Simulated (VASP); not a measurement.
# Nd2CdC2 (C2/m) in VASP: single point with PBE

Aim: the single point of Nd2CdC2 with PBE.

Everything below comes from runs of VASP 6.6.1. Logs are shortened: lines on timing, memory, paths and dates and some standing lists are left out, and cuts for length are marked.

### Step 1. The cell of the first run

Symmetry: C2/m, No. 12, monoclinic system. Conventional cell: a = 12.674 Å, b = 4.135 Å, c = 4.633 Å, α = 90.00°, β = 111.32°, γ = 90.00°. Nd (site symmetry m) has 4 C at 2.43 to 2.44 Å within 3.2 Å. Within 4.7 Å of Cd (site symmetry 2/m) lie 8 C at 3.40 to 3.96 Å and 10 Nd at 3.65 to 3.97 Å and 4 Cd at 4.14 to 4.63 Å. C (site symmetry m) has 4 Nd at 2.43 to 2.44 Å and 4 C at 3.15 Å within 3.2 Å.

The cell was generated, and may not be a known phase.

### Step 2. Single point, PBE

The input, INCAR:

```
PREC = Accurate ; ENCUT = 600
EDIFF = 1E-6 ; ISMEAR = 0
SIGMA = 0.2 ; LREAL = False
LASPH = True ; NELM = 200
ALGO = Normal ; ISIF = 2
LWAVE = False ; LCHARG = False
GGA = PE ; NBANDS = 32
GGA_COMPAT = False ; LMAXMIX = 6
```

The input, KPOINTS:

```
regular mesh
0
Gamma
  4 4 4
```

The input, POSCAR:

```
Nd2CdC2
1.0
    6.3460927390     -2.0675646685     -0.0116095354
    6.3460927390      2.0675646685     -0.0116095354
   -1.6921974815      0.0000000000      4.3129377614
Nd Cd C
2 1 2
Direct
    0.6637599413      0.6637599413      0.6626866637
    0.3362400587      0.3362400587      0.3373133363
    0.0000000000      0.0000000000      0.0000000000
    0.2719215190      0.2719215190      0.7717848505
    0.7280784810      0.7280784810      0.2282151495
```

Potentials or basis: VASP PAW PBE potentials, release 64 (Nd, Cd, C).

The run is started by

```bash
$ cat potpaw_PBE.64/Nd/POTCAR potpaw_PBE.64/Cd/POTCAR potpaw_PBE.64/C/POTCAR > POTCAR
$ mpirun -np 1 vasp_std > vasp.out
```

OUTCAR:

```text
PREC = Accurate
   ENCUT = 600
   EDIFF = 1E-6
   ISMEAR = 0
   LREAL = False
   LASPH = True
   NELM = 200
   ISIF = 2
   GGA = PE

 ion  position               nearest neighbor table
   1  0.664  0.664  0.663-   4 2.43   4 2.43   5 2.43   5 2.44   3 3.65   3 3.65   3 3.66   3 3.66

   2  0.336  0.336  0.337-   5 2.43   5 2.43   4 2.43   4 2.44   3 3.65   3 3.65   3 3.66   3 3.66

   3  0.000  0.000  0.000-   1 3.65   1 3.65   2 3.65   2 3.65   2 3.66   1 3.66   2 3.66   1 3.66

   4  0.272  0.272  0.772-   1 2.43   1 2.43   2 2.43   2 2.44
   5  0.728  0.728  0.228-   2 2.43   2 2.43   1 2.43   1 2.44

  Warning from LATTYP: Got some problem with cell dimensions!
  Tried to take original basis but could not verify dimensions!
  LATTYP: Found a base centered monoclinic cell.
 ALAT       =    12.6744097418
 B/A-ratio  =     0.3262581391
 C/A-ratio  =     0.3655420506
 COS(beta)  =    -0.3636200394

  Lattice vectors:

 A1 = (  -4.6538952575,   2.0675646685,  -4.3013282260)
 A2 = (  -4.6538952575,  -2.0675646685,  -4.3013282260)
 A3 = (  -1.6921974815,   0.0000000000,   4.3129377614)

Analysis of symmetry for initial positions (statically):
=====================================================================
 Subroutine PRICEL returns:
 Original cell was already a primitive cell.

 Routine SETGRP: Setting up the symmetry group for a
 base centered monoclinic supercell.

 Subroutine GETGRP returns: Found  4 space group operations
 (whereof  4 operations were pure point group operations)
 out of a pool of  4 trial point group operations.

The static configuration has the point symmetry C_2h.

Analysis of symmetry for dynamics (positions and initial velocities):
=====================================================================
 Subroutine PRICEL returns:
 Original cell was already a primitive cell.

 Routine SETGRP: Setting up the symmetry group for a
 base centered monoclinic supercell.

 Subroutine GETGRP returns: Found  4 space group operations
 (whereof  4 operations were pure point group operations)
 out of a pool of  4 trial point group operations.

The dynamic configuration has the point symmetry C_2h.

 Subroutine INISYM returns: Found  4 space group operations
 (whereof  4 operations are pure point group operations),
 and found     1 'primitive' translations

----------------------------------------------------------------------------------------

                                     Primitive cell

  volume of cell :     113.0985

  direct lattice vectors                    reciprocal lattice vectors
     6.346092739 -2.067564669 -0.011609535     0.078845230 -0.241830404  0.030935225
     6.346092739  2.067564669 -0.011609535     0.078845230  0.241830404  0.030935225
    -1.692197482  0.000000000  4.312937761     0.000424470  0.000000000  0.232027064

  length of vectors
     6.674417689  6.674417689  4.633029727     0.256233298  0.256233298  0.232027453

  position of ions in fractional coordinates (direct lattice)
     0.663759941  0.663759941  0.662686664
     0.336240059  0.336240059  0.337313336
     0.000000000  0.000000000  0.000000000
     0.271921519  0.271921519  0.771784850
     0.728078481  0.728078481  0.228215150

  ion indices of the primitive-cell ions
   primitive index   ion index
                 1           1
                 2           2
                 3           3
                 4           4
                 5           5

----------------------------------------------------------------------------------------

 KPOINTS: regular mesh

Automatic generation of k-mesh.
 Grid dimensions read from file:
 generate k-points for:    4    4    4

 Generating k-lattice:

  Cartesian coordinates                     Fractional coordinates (reciprocal lattice)
     0.019711308 -0.060457601  0.007733806     0.250000000  0.000000000  0.000000000
     0.019711308  0.060457601  0.007733806     0.000000000  0.250000000  0.000000000
     0.000106118  0.000000000  0.058006766    -0.000000000 -0.000000000  0.250000000

  Length of vectors
     0.064058325  0.064058325  0.058006863

  Shift w.r.t. Gamma in fractional coordinates (k-lattice)
     0.000000000  0.000000000  0.000000000

 Subroutine IBZKPT returns following result:
 ===========================================

 Found     24 irreducible k-points:

 Following reciprocal coordinates:
            Coordinates               Weight
  0.000000  0.000000  0.000000      1.000000
  0.250000 -0.000000  0.000000      4.000000
  0.500000 -0.000000  0.000000      2.000000
  0.250000  0.250000  0.000000      2.000000
  0.500000  0.250000  0.000000      4.000000
 -0.250000  0.250000  0.000000      2.000000
[... 16 lines left out ...]
 -0.250000  0.250000  0.500000      2.000000
  0.500000  0.500000  0.500000      1.000000
   k-points           NKPTS =     24   k-points in BZ     NKDIM =     24   number of bands    NBANDS=     32
   number of dos      NEDOS =    301   number of ions     NIONS =      5
   total plane-waves  NPLWV = 116640
   dimension x,y,z NGX =    54 NGY =   54 NGZ =   40
   dimension x,y,z NGXF=   108 NGYF=  108 NGZF=   80
   ions per type =               2   1   2
   NGX,Y,Z   is equivalent  to a cutoff of  13.45, 13.45, 14.35 a.u.
   NGXF,Y,Z  is equivalent  to a cutoff of  26.90, 26.90, 28.71 a.u.
 SYSTEM =  unknown system
   PREC   = accura    normal or accurate (medium, high low for compatibility)
   ISTART =      0    job   : 0-new  1-cont  2-samecut
   ICHARG =      2    charge: 1-file 2-atom 10-const
   ISPIN  =      1    spin polarized calculation?
   LNONCOLLINEAR =      F non collinear calculations
   LSORBIT =      F    spin-orbit coupling
   LASPH  =      T    aspherical Exc in radial PAW
   ENCUT  =  600.0 eV  44.10 Ry    6.64 a.u.  13.33 13.33  9.25*2*pi/ulx,y,z
   NELM   =    200;   NELMIN=  2; NELMDL= -5     # of ELM steps
   EDIFF  = 0.1E-05   stopping-criterion for ELM
   LREAL  =      F    real-space projection
   EDIFFG = 0.1E-04   stopping-criterion for IOM
   NSW    =      0    number of steps for IOM
   IBRION =     -1    ionic relax: 0-MD 1-quasi-New 2-CG
   NFREE  =      0    steps in history (QN), initial steepest desc. (CG)
   ISIF   =      2    stress and relaxation
   ISYM   =      2    0-nonsym 1-usesym 2-fastsym
   POTIM  = 0.5000    time-step for ionic-motion
   TEBEG  =    0.0;   TEEND  =   0.0 temperature during run
   PSTRESS=    0.0 pullay stress
   NELECT =      48.0000    total number of electrons
   NUPDOWN=      -1.0000    fix difference up-down
   EMIN   =  10.00;   EMAX   =-10.00  energy-range for DOS
   EFERMI =   0.00;   METHOD = LEGACY
   ISMEAR =     0;   SIGMA  =   0.20  broadening in eV -4-tet -1-fermi 0-gaus
   EFERMI_NEDOS =   21; number of points for ismear=-14 and -15
   IALGO  =     38    algorithm
   IMIX   =      4    mixing-type and parameters
     AMIX     =   0.40;   BMIX     =  1.00
     AMIX_MAG =   1.60;   BMIX_MAG =  1.00
  volume/ion in A,a.u.               =      22.62       152.65
  Fermi-wavevector in a.u.,A,eV,Ry     =   1.230277  2.324887 20.593531  1.513582
  Thomas-Fermi vector in A             =   2.365132
   LORBIT       =      0    0 simple, 1 ext, 2 COOP (PROOUT), +10 PAW based schemes
   GGA     = PE    functional components
   LHFCALC =     F    Hartree Fock is set to
   AEXX    =    0.0000 exact exchange contribution
   IVDW    =     0    specifies the selected vdW correction
   LEPSILON=     F    determine dielectric tensor
   LRPA    =     F    only Hartree local field effects (RPA)
 non-spin polarized calculation
 Gauss-broadening in eV      SIGMA  =   0.20
  energy-cutoff  :      600.00
  volume of cell :      113.10
 maximum number of plane-waves:      3796
 NGX is ok and might be reduce to    54
   NGX = 27   NGY = 27   NGZ = 19

 number of electron      47.9999999 magnetization

 Free energy of the ion-electron system (eV)
  ---------------------------------------------------
  ext. energy  EPLUGINS =         0.00000000
  ---------------------------------------------------
  free energy    TOTEN  =       -28.01725746 eV

  energy without entropy =      -27.39244285  energy(sigma->0) =      -27.70485015

 E-fermi :   3.1420     XC(G=0):  -9.9906

 val. band max:        3.1368562613   @ k =  -0.2500   0.5000   0.2500
 cond. band min:       3.1426707048   @ k =   0.5000   0.2500   0.2500
 fundamental gap:      0.0058144434
 Fermi energy:         3.1419729684

 k-point     1 :       0.0000    0.0000    0.0000
  band No.  band energies     occupation
      1     -33.3231      2.00000
      2     -33.2240      2.00000
      3     -14.9337      2.00000
      4     -14.7299      2.00000
      5     -14.5915      2.00000
      6     -14.3401      2.00000
[... 24 lines left out ...]
     31       3.3646      0.11545
     32       3.3814      0.09045

 k-point     2 :       0.2500   -0.0000    0.0000
  band No.  band energies     occupation
      1     -33.3029      2.00000
      2     -33.2323      2.00000
      3     -14.9389      2.00000
      4     -14.7773      2.00000
      5     -14.6618      2.00000
      6     -14.4199      2.00000
[... 24 lines left out ...]
     31       3.3768      0.09687
     32       3.3927      0.07629

 k-point     3 :       0.5000   -0.0000    0.0000
  band No.  band energies     occupation
      1     -33.2676      2.00000
      2     -33.2556      2.00000
      3     -14.9828      2.00000
      4     -14.9462      2.00000
      5     -14.5215      2.00000
      6     -14.4998      2.00000
[... 24 lines left out ...]
     31       3.4239      0.04621
     32       3.4482      0.03034

 k-point     4 :       0.2500    0.2500    0.0000
  band No.  band energies     occupation
      1     -33.3175      2.00000
      2     -33.2297      2.00000
      3     -14.8639      2.00000
      4     -14.7395      2.00000
      5     -14.6006      2.00000
      6     -14.4199      2.00000
[... 654 lines left out ...]
     31       3.3820      0.08968
     32       3.4078      0.06014

 k-point    23 :      -0.2500    0.2500    0.5000
  band No.  band energies     occupation
      1     -33.2645      2.00000
      2     -33.2525      2.00000
      3     -15.0808      2.00000
      4     -15.0777      2.00000
      5     -14.6716      2.00000
      6     -14.4836      2.00000
[... 24 lines left out ...]
     31       3.3544      0.13311
     32       3.4296      0.04195

 k-point    24 :       0.5000    0.5000    0.5000
  band No.  band energies     occupation
      1     -33.2763      2.00000
      2     -33.2652      2.00000
      3     -15.0130      2.00000
      4     -14.9585      2.00000
      5     -14.4507      2.00000
      6     -14.4274      2.00000
[... 24 lines left out ...]
     31       3.3770      0.09649
     32       3.4496      0.02963

------------------------ aborting loop because EDIFF is reached ----------------------------------------

  FORCE on cell =-STRESS in cart. coord.  units (eV):
  Direction    XX          YY          ZZ          XY          YZ          ZX
  --------------------------------------------------------------------------------------
  -------------------------------------------------------------------------------------
  Total       -4.0766937     -5.9678710     -7.4352928      0.0000000      0.0000000      1.5214458
  in kB      -57.7513043    -84.5421213   -105.3299294      0.0000000      0.0000000     21.5531221
  external PRESSURE =     -82.5411183 kB  Pullay stress =       0.0000000 kB

 VOLUME and BASIS-vectors are now :
 -----------------------------------------------------------------------------
  energy-cutoff  :      600.00
  volume of cell :      113.10
      direct lattice vectors                 reciprocal lattice vectors
     6.346092739 -2.067564669 -0.011609535     0.078845230 -0.241830404  0.030935225
     6.346092739  2.067564669 -0.011609535     0.078845230  0.241830404  0.030935225
    -1.692197482  0.000000000  4.312937761     0.000424470  0.000000000  0.232027064

 POSITION                                       TOTAL-FORCE (eV/Angst)
 -----------------------------------------------------------------------------------
      7.30317      0.00000      2.84271         0.879920     -0.000000      0.376456
      3.69682      0.00000      1.44700        -0.879920     -0.000000     -0.376456
      0.00000      0.00000      0.00000         0.000000      0.000000     -0.000000
      2.14527      0.00000      3.32235        -0.200012     -0.000000     -0.076759
      8.85472      0.00000      0.96737         0.200012     -0.000000      0.076759
 -----------------------------------------------------------------------------------
    total drift:                               -0.000000     -0.000000      0.000000

  FREE ENERGIE OF THE ION-ELECTRON SYSTEM (eV)
  ---------------------------------------------------
  free  energy   TOTEN  =       -28.0172574562 eV

  energy  without entropy=      -27.3924428451  energy(sigma->0) =      -27.70485015
```

Wall time 5.3 min (1 thread of AMD EPYC 9R45 (Zen 5), shared host); peak memory 0.39 GiB.

Results:

```yaml
Free_energy: -28.0173 eV
Pressure: -8.3 GPa
Largest_force: 0.957 eV/Å
Band_gap_on_the_k_mesh: zero (bands 24 and 25 overlap by 0.06 eV)
```

Forces in eV/Å, atoms in the order of the input:
```
Nd   0.880  0.000  0.376
Nd  -0.880  0.000 -0.376
Cd   0.000  0.000  0.000
C   -0.200  0.000 -0.077
C    0.200  0.000  0.077
```

Levels at points of the mesh, in eV from the Fermi level:
```csv
k point,band 21,band 22,band 23,band 24,band 25,band 26
"(0.00, 0.00, 0.00)",-0.85,-0.55,0.02,0.05,0.09,0.14
"(0.50, 0.00, 0.00)",-0.90,-0.64,0.05,0.09,0.09,0.12
"(0.50, 0.50, 0.00)",-0.72,-0.44,0.02,0.06,0.08,0.09
"(0.00, 0.00, 0.50)",-1.25,-0.74,-0.34,0.10,0.13,0.14
"(0.50, 0.00, 0.50)",-0.62,-0.52,-0.26,-0.13,0.06,0.17
"(0.50, 0.50, 0.50)",-1.26,-0.74,-0.35,0.10,0.13,0.14
```

Caveat: the k points lie up to 0.40 Å⁻¹ apart; the highest band isn't always empty, so the run may have too few bands; spin-orbit coupling is left out, which moves the levels of the heavy elements; semilocal functionals describe open f shells poorly, which spoils levels, moments and volumes. Spin polarisation is off, so any magnetic state and its effect on volume and gap are missing.

The «fundamental gap» in VASP's log is the distance between the sampled levels on either side of the Fermi energy, which even a metal has on a finite mesh.

Checking the settings:

There is a warning in the output of the VASP run above:

```
Your highest band is occupied at some k-points! Unless you are
performing a calculation for an insulator or semiconductor, without
unoccupied bands, you have included TOO FEW BANDS!! Please increase
the parameter NBANDS in file INCAR to ensure that the highest band
is unoccupied at all k-points. It is always recommended to include
a few unoccupied bands to accelerate the convergence of
molecular-dynamics runs (even for insulators or semiconductors),
since the presence of unoccupied bands improves wavefunction
prediction and helps to suppress 'band-crossings'.
```

With 32 bands the highest one wasn't always empty. A run without an empty band can't tell whether further states should be occupied, and if they should, its results are off.

The run was repeated with this line in the INCAR, and nothing else changed:

```
NBANDS = 45
```

The warning no longer appears.

|  | first run | second run |
| --- | --- | --- |
| energy per atom, σ → 0 (eV) | -5.5410 | -5.5405 |
| pressure (GPa) | -8.25 | -8.19 |
| largest force on an atom (eV/Å) | 0.957 | 0.956 |

Here the values hardly move, which could only be known by checking.

Both runs used VASP 6.6.1, the later one in a build with local bug fixes. The second took 7.3 min on one core of an Intel Xeon Platinum 8375C, on a shared host.
